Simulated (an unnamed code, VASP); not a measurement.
# Mo2C (Mo2C MXene sheet) in two plane-wave programs, part 2 of 2

Wanted: the spread between two codes on one cell, functional and k mesh. Of the first pair: The structure shown is the start of the unnamed-code relaxation below; VASP solves that cell, so the two are compared at the walk's first step.

VASP 6.6.1 and the unnamed code.

So far. Step 4 (Comparison): The forces differ by 22 meV/Å r.m.s., which is 8.7 % of the r.m.s. force of 0.251 eV/Å (both taken over all components). Where the cell holds vacuum, a pressure given here is an average over it and none of the material. Step 5 (unnamed code: relaxation, PBEsol): This is the run of step 2 again, met here at its other cell.

**6. VASP: single point, PBEsol, relaxed cell, pair 2**

Level of this step: PBEsol; plane waves and PAW (Mo_sv, C) (VASP).

The same cell, functional, mesh and smearing now go to VASP, with its own data sets.

INCAR reads:

```
SYSTEM = Mo2C
PREC = Accurate
ENCUT = 520
EDIFF = 1E-06
NELM = 120
ISMEAR = 0
SIGMA = 0.1
LREAL = .FALSE.
ALGO = Normal
GGA = PS
NBANDS = 22
LASPH = .TRUE.
LORBIT = 11
LWAVE = .FALSE.
LCHARG = .FALSE.
ISIF = 2
LDIPOL = .TRUE.
IDIPOL = 3
DIPOL = 0.5 0.5 0.269
LVHAR = .TRUE.
GGA_COMPAT = .FALSE.
NELMDL = -8
KPAR = 2
```

POSCAR reads:

```
Mo2C
1.0
    2.9591521729      0.0000000000      0.0000000000
   -1.4795760865      2.5627009554      0.0000000000
    0.0000000000      0.0000000000     28.4000000800
Mo C
2 1
Direct
    0.0000000000      0.0000000000      0.2283017557
    0.6666666667      0.3333333333      0.3104306372
    0.3333333333      0.6666666667      0.2693661964
```

KPOINTS reads:

```
Automatic mesh
0
Gamma
12 12 1
0 0 0
```

The projector-augmented-wave data sets are Mo_sv and C (PBE family, release 64).

The run is started by

```sh
mpirun -np 2 vasp_std
```

Numbers of over 12 decimals in the logs are rounded to 6 here.

What it wrote:

```text
[banner, memory and clock lines left out]
running    2 mpi-ranks, on    1 nodes
[...]
[... a notice as in an earlier step ...]

 LDA part: xc-table for (Slater+PW92), standard interpolation
 POSCAR, INCAR and KPOINTS ok, starting setup
[...]
entering main loop
       N       E                     dE             d eps       ncg     rms          rms(c)
DAV:   1     0.252704593311E+03    0.25270E+03   -0.18500E+04  1140   0.117E+03
DAV:   2    -0.211858974202E+02   -0.27389E+03   -0.26623E+03  1078   0.322E+02
DAV:   3    -0.353523158330E+02   -0.14166E+02   -0.13193E+02  1028   0.637E+01
DAV:   4    -0.358817700710E+02   -0.52945E+00   -0.51832E+00  1100   0.109E+01
[...]
DAV:  23    -0.306688923773E+02   -0.61506E-05   -0.25515E-07   626   0.146E-03    0.239E-04
DAV:  24    -0.306688947296E+02   -0.23523E-05   -0.75013E-08   612   0.584E-04    0.131E-04
DAV:  25    -0.306688954816E+02   -0.75205E-06   -0.25304E-08   616   0.447E-04
   1 F= -.30668895E+02 E0= -.30665368E+02  d E =-.705540E-02
```

Hardware: 2 MPI ranks of Intel Xeon Platinum 8488C (Sapphire Rapids), shared host.

From OUTCAR (step 6):

```text
  Total        0.1177845      0.1177845      0.0808580     -0.0000000      0.0000000      0.0000000
  in kB        0.8762242      0.8762242      0.6015197     -0.0000000      0.0000000      0.0000000
  external PRESSURE =       0.7846561 kB  Pullay stress =       0.0000000 kB

 POSITION                                       TOTAL-FORCE (eV/Angst)
 -----------------------------------------------------------------------------------
      0.00000      0.00000      6.48377        -0.000000     -0.000000     -0.043027
      1.47958      0.85423      8.81623         0.000000      0.000000      0.043027
     -0.00000      1.70847      7.65000         0.000000      0.000000      0.000000
 -----------------------------------------------------------------------------------
    total drift:                               -0.000000      0.000000      0.000057

  FREE ENERGIE OF THE ION-ELECTRON SYSTEM (eV)
  ---------------------------------------------------
  free  energy   TOTEN  =       -30.6688954816 eV

  energy  without entropy=      -30.6618400809  energy(sigma->0) =      -30.66536778

[... 1 part as in an earlier step ...]

[... 2 further parts left out ...]
[key lines of the parts left out:]
E-fermi :  -1.9834
```

The run ends at a pressure of 0.08 GPa, with forces up to 0.043 eV/Å.

**7. Side by side**

Forces (eV/Å; atoms numbered as in POSCAR):

| atom | unnamed code x, y, z | VASP x, y, z |
| --- | --- | --- |
| Mo1 | 0.000, 0.000, -0.001 | 0.000, 0.000, -0.043 |
| Mo2 | 0.000, 0.000, 0.001 | 0.000, 0.000, 0.043 |
| C3 | 0.000, 0.000, 0.000 | 0.000, 0.000, 0.000 |

The forces differ by 20 meV/Å r.m.s., where the r.m.s. force is 0.001 eV/Å in the unnamed code and 0.020 eV/Å in VASP: the atoms lie near their places of rest in the unnamed code, so a percentage would say little (all taken over all components). Where the cell holds vacuum, a pressure given here is an average over it and none of the material.

**8. The unnamed code: zone-centre phonons, PBEsol**

Second derivatives magnify differences that forces hide, and they need a tight electronic threshold.

The cell is taken from a series of runs on this material, whose earlier steps may have relaxed, scaled, displaced or heated it; both programs get it as it stands.

input.yaml reads:

```yaml
crystal:
  lattice:
    - [2.9613672711, 0.0, 0.0]
    - [-1.4806836356, 2.5646192867, 0.0]
    - [0.0, 0.0, 28.40000008]
  atoms:
    - { symbol: Mo, position: [0.0, 0.0, 0.2283963345] }
    - { symbol: C, position: [0.3333333333, 0.6666666667, 0.2693661964] }
    - { symbol: Mo, position: [0.6666666667, 0.3333333333, 0.3103360584] }
  periodic: [true, true, false]
kpoints:
  mp_grid: { grid: [6, 6, 1] }
hamiltonian:
  xc: pbesol
scf:
  occupations: { method: methfessel_paxton, width: 0.2 }
output:
  eigenvalues: true
phonons:
  method: dfpt
  qmesh: [2, 2, 1]
  temperatures: { t_max: 1000, t_step: 50 }
  qpath:
    path:
      - [0.0, 0.0, 0.0]
      - [0.5, 0.0, 0.0]
      - [0.33333333, 0.33333333, 0.0]
      - [0.0, 0.0, 0.0]
    npoints: 10
```

The run is started by

```sh
dft run input.yaml --threads 4 --pin off --max-ram 16384MiB --backend cpu --events-out ev --progress --plain --runs-dir out
```

What it wrote:

```text
[...]
largest difference from the sums on the solved wave vectors: F 1.49e-1 eV, S 2.13e-4 and C_V 6.42e-5 eV/K
  zero-point energy: 0.183814 eV/cell   skipped modes (ω ≤ 0): 3   left out of the sums: 5.79e-4 of the cell's modes: C_V's classical limit lies that fraction below 3 k_B per atom; for a crystal, a wire or a layer, F and S can be off by more, and a phonons.interpolated_qmesh denser along its periods is the remedy for the sampling
[key lines of the parts left out:]
SCF converged after 11 iterations
Free energy (F): -10039.084261 eV
Fermi energy:    -4.884044 eV
```

Elapsed: 31 s, on 4 threads of Arm Neoverse V1, shared host; peak memory 0.73 GiB.

**9. VASP: zone-centre phonons, PBEsol**

The same cell, functional, mesh and smearing now go to VASP, with its own data sets.

INCAR, as its differences from that of step 6:

```diff
@@ -2,7 +2,7 @@
 PREC = Accurate
-ENCUT = 520
-EDIFF = 1E-06
+ENCUT = 600
+EDIFF = 1E-08
 NELM = 120
-ISMEAR = 0
-SIGMA = 0.1
+ISMEAR = 1
+SIGMA = 0.2
 LREAL = .FALSE.
@@ -20,2 +20,3 @@
 LVHAR = .TRUE.
+IBRION = 8
 GGA_COMPAT = .FALSE.
```

POSCAR reads:

```
Mo2C
1.0
    2.9613672711      0.0000000000      0.0000000000
   -1.4806836356      2.5646192867      0.0000000000
    0.0000000000      0.0000000000     28.4000000800
Mo C
2 1
Direct
    0.0000000000      0.0000000000      0.2283963345
    0.6666666667      0.3333333333      0.3103360584
    0.3333333333      0.6666666667      0.2693661964
```

KPOINTS reads:

```
Automatic mesh
0
Gamma
6 6 1
0 0 0
```

The run is started by

```sh
mpirun -np 2 vasp_std
```

What it wrote:

```text
[... set-up lines as in an earlier step ...]
 entering main loop
       N       E                     dE             d eps       ncg     rms          rms(c)
DAV:   1     0.281772761283E+03    0.28177E+03   -0.19246E+04   420   0.130E+03
DAV:   2    -0.187005867265E+02   -0.30047E+03   -0.29022E+03   414   0.330E+02
DAV:   3    -0.353078579565E+02   -0.16607E+02   -0.15780E+02   374   0.681E+01
DAV:   4    -0.358744057654E+02   -0.56655E+00   -0.55469E+00   396   0.116E+01
[...]
DAV:  26    -0.306740071912E+02   -0.20500E-06   -0.50182E-09   240   0.152E-04    0.284E-05
DAV:  27    -0.306740072149E+02   -0.23655E-07    0.77789E-11   226   0.674E-05    0.466E-06
DAV:  28    -0.306740072187E+02   -0.37840E-08    0.37938E-10   208   0.404E-05
   1 F= -.30674007E+02 E0= -.30674285E+02  d E =0.832450E-03
 Linear response reoptimize wavefunctions to high precision
DAV:   1    -0.306740072179E+02    0.80536E-09    0.57631E-10   238   0.235E-05
DAV:   2    -0.306740072178E+02    0.43656E-10    0.59133E-10   226   0.835E-06
 Linear response DOF=           4
 Linear response progress:
[...]
RMM:  11    -0.117487612336E+00    0.46181E-07   -0.31283E-10  1032   0.261E-05    0.317E-06
RMM:  12    -0.117487635383E+00   -0.23047E-07   -0.32268E-09  1013   0.911E-06    0.855E-07
RMM:  13    -0.117487629712E+00    0.56713E-08   -0.20035E-09   891   0.309E-06    0.482E-07
 first order change of Fermi-energy   0.22555E-02
 force on displaced ion       3 direction 1 : -18.226   0.000   0.000
 Linear response progress:
  Degree of freedom:   4/  4
       N       E                     dE             d eps       ncg     rms          rms(c)
RMM:   1    -0.162391217338E+00   -0.16239E+00   -0.67043E-02   843   0.220E+00
RMM:   2    -0.148073045713E+00    0.14318E-01   -0.14280E-02   464   0.641E-01    0.808E-01
RMM:   3    -0.191882065031E+00   -0.43809E-01   -0.61115E-02   571   0.944E-01    0.114E+00
RMM:   4    -0.141662264518E+00    0.50220E-01   -0.47247E-02   560   0.969E-01    0.591E-01
[...]
RMM:  22    -0.139239229818E+00   -0.33961E-07    0.14497E-09   402   0.275E-06    0.120E-06
RMM:  23    -0.139239258540E+00   -0.28722E-07   -0.89371E-11   437   0.346E-06    0.219E-07
RMM:  24    -0.139239259150E+00   -0.61045E-09   -0.11545E-09   340   0.167E-06    0.613E-08
 first order change of Fermi-energy   0.45041E-01
 force on displaced ion       3 direction 3 :  -0.000   0.000  -1.684
 Linear response finished
```

Hardware: 2 MPI ranks of Intel Xeon Platinum 8488C (Sapphire Rapids), shared host.

From OUTCAR (step 9):

```text
  Total       -0.3604215     -0.3604215      1.0018809      0.0000000      0.0000000      0.0000000
  in kB       -2.6772429     -2.6772429      7.4420602      0.0000000      0.0000000      0.0000000
  external PRESSURE =       0.6958582 kB  Pullay stress =       0.0000000 kB

 POSITION                                       TOTAL-FORCE (eV/Angst)
 -----------------------------------------------------------------------------------
      0.00000      0.00000      6.48646         0.000000      0.000000     -0.449927
      1.48068      0.85487      8.81354        -0.000000      0.000000      0.449927
     -0.00000      1.70975      7.65000         0.000000      0.000000     -0.000000
 -----------------------------------------------------------------------------------
    total drift:                               -0.000000      0.000000      0.000054

[... 2 further parts left out ...]
```

Energies printed during the response cycles are not total energies of the cell.

**10. Side by side**

What differs besides the data sets and the points named for the pairs above, as far as they apply: VASP's run holds the zone centre alone; the cutoff is 420 eV in the unnamed code and 600 eV in VASP. Total energies have different zeros and are not compared.

Compared:

| quantity | unnamed code | VASP | difference |
| --- | --- | --- | --- |
| frequency 1 of the sorted lists (cm⁻¹) | 0.0 | -561.5 | +561.5 |

That frequency is where the two lists differ most. Here are all the zone-centre modes by rising frequency (cm⁻¹; imaginary ones negative). Three are rigid translations and should lie at zero:

| program | modes |
| --- | --- |
| unnamed code | 0.0, 0.0, 0.0, 165.7, 165.7, 259.4, 661.3, 661.3, 698.9 |
| VASP | -561.5, 0.0, 0.0, 165.9, 165.9, 260.1, 662.2, 662.2, 753.3 |

Not compared: the zone-centre modes one by one (VASP has an acoustic mode far from zero). Where the cell holds vacuum, a pressure given here is an average over it and none of the material.

**11. What came out**

```yaml
r_m_s_force_difference_single_point_pbesol_start_cell_pair_1: 8.7 % of the r.m.s. force
r_m_s_force_difference_single_point_pbesol_relaxed_cell_pair_2: 20 meV/Å
difference_in_frequency_1_of_the_sorted_lists_zone_centre_phonons_pbesol: 562 cm⁻¹
```

What this shows: The r.m.s. force difference is 8.7 % of the r.m.s. force (single point, PBEsol, start cell, pair 1), beyond the 3 % picked in this series as the mark of a large difference. What causes the difference of the single point, PBEsol, start cell, pair 1 pair stays open here. What causes the difference of the single point, PBEsol, relaxed cell, pair 2 pair stays open here. What causes the difference of the zone-centre phonons, PBEsol pair stays open here. 2 further pairs of this series are not shown here. Such differences can come from data sets, numerical settings and the points named under the comparisons, not from the functional's error against experiment.

**Rerun: the dipole correction in a response run**

The input of VASP's phonon run in step 9 combines linear response (IBRION = 8) with the dipole correction (LDIPOL). VASP doesn't warn of that, but in this version the combination can spoil the modes that move atoms along the normal. The modes show it: a free slab can be moved in any direction at no cost, so three of them must be zero, yet only two lie within 10 cm⁻¹ of zero.

The rerun leaves the dipole correction out. Changes to INCAR:

```diff
-LDIPOL = .TRUE.
-IDIPOL = 3
-DIPOL = 0.5 0.5 0.269
-LVHAR = .TRUE.
```

The runs of the test:

| run | LDIPOL |
| --- | --- |
| first run | on |
| rerun | off |
| finite displacements | on |

The modes in cm⁻¹, with imaginary ones negative and each column sorted, so that a row need not be the same vibration throughout:

| no. | first run | rerun | finite displacements | unnamed code, unchanged |
| --- | --- | --- | --- | --- |
| 1 | -561.5 | -0.1 | 0.0 | 0.0 |
| 2 | 0.0 | 0.0 | 0.0 | 0.0 |
| 3 | 0.0 | 0.0 | 0.0 | 0.0 |
| 4 | 165.9 | 165.9 | 165.9 | 165.7 |
| 5 | 165.9 | 165.9 | 165.9 | 165.7 |
| 6 | 260.1 | 260.5 | 260.7 | 259.4 |
| 7 | 662.2 | 662.2 | 662.0 | 661.3 |
| 8 | 662.2 | 662.2 | 662.0 | 661.3 |
| 9 | 753.3 | 699.7 | 699.8 | 698.9 |

Finite displacements (IBRION = 6) are an independent check, and do work with the dipole correction. Row by row, the rerun and that check differ by at most 0.3 cm⁻¹. Differences are taken before rounding. The first run was on 2 MPI ranks of Intel Xeon Platinum 8488C (Sapphire Rapids), shared host. The new runs used another build of VASP 6.6.1, on 4 MPI ranks of AMD EPYC (Zen 4) in a virtual machine, shared host.

Row by row, the first run and the rerun differ most at no. 1 (-561.5 against -0.1 cm⁻¹) and no. 9 (753.3 against 699.7 cm⁻¹). Row by row, the rerun and the unnamed code differ by at most 1.2 cm⁻¹. These values supersede the first ones. Other numbers and conclusions above still rest on the first settings, and may be off too.

[Lines on the potential files, build, host, timing and source positions are cut from VASP's logs without a mark.]

[Logs are printed without paths, hosts, clocks, repeated set-up lines and the standing remarks that a program may print on its own settings, such as how far it seeks lower states.]

[Hosts, paths, dates, database ids (printed as entryN), source tags and the programs' standing remarks are cut or masked in the printed files.]

[VASP runs that did not converge can be left out without a line of their own.]
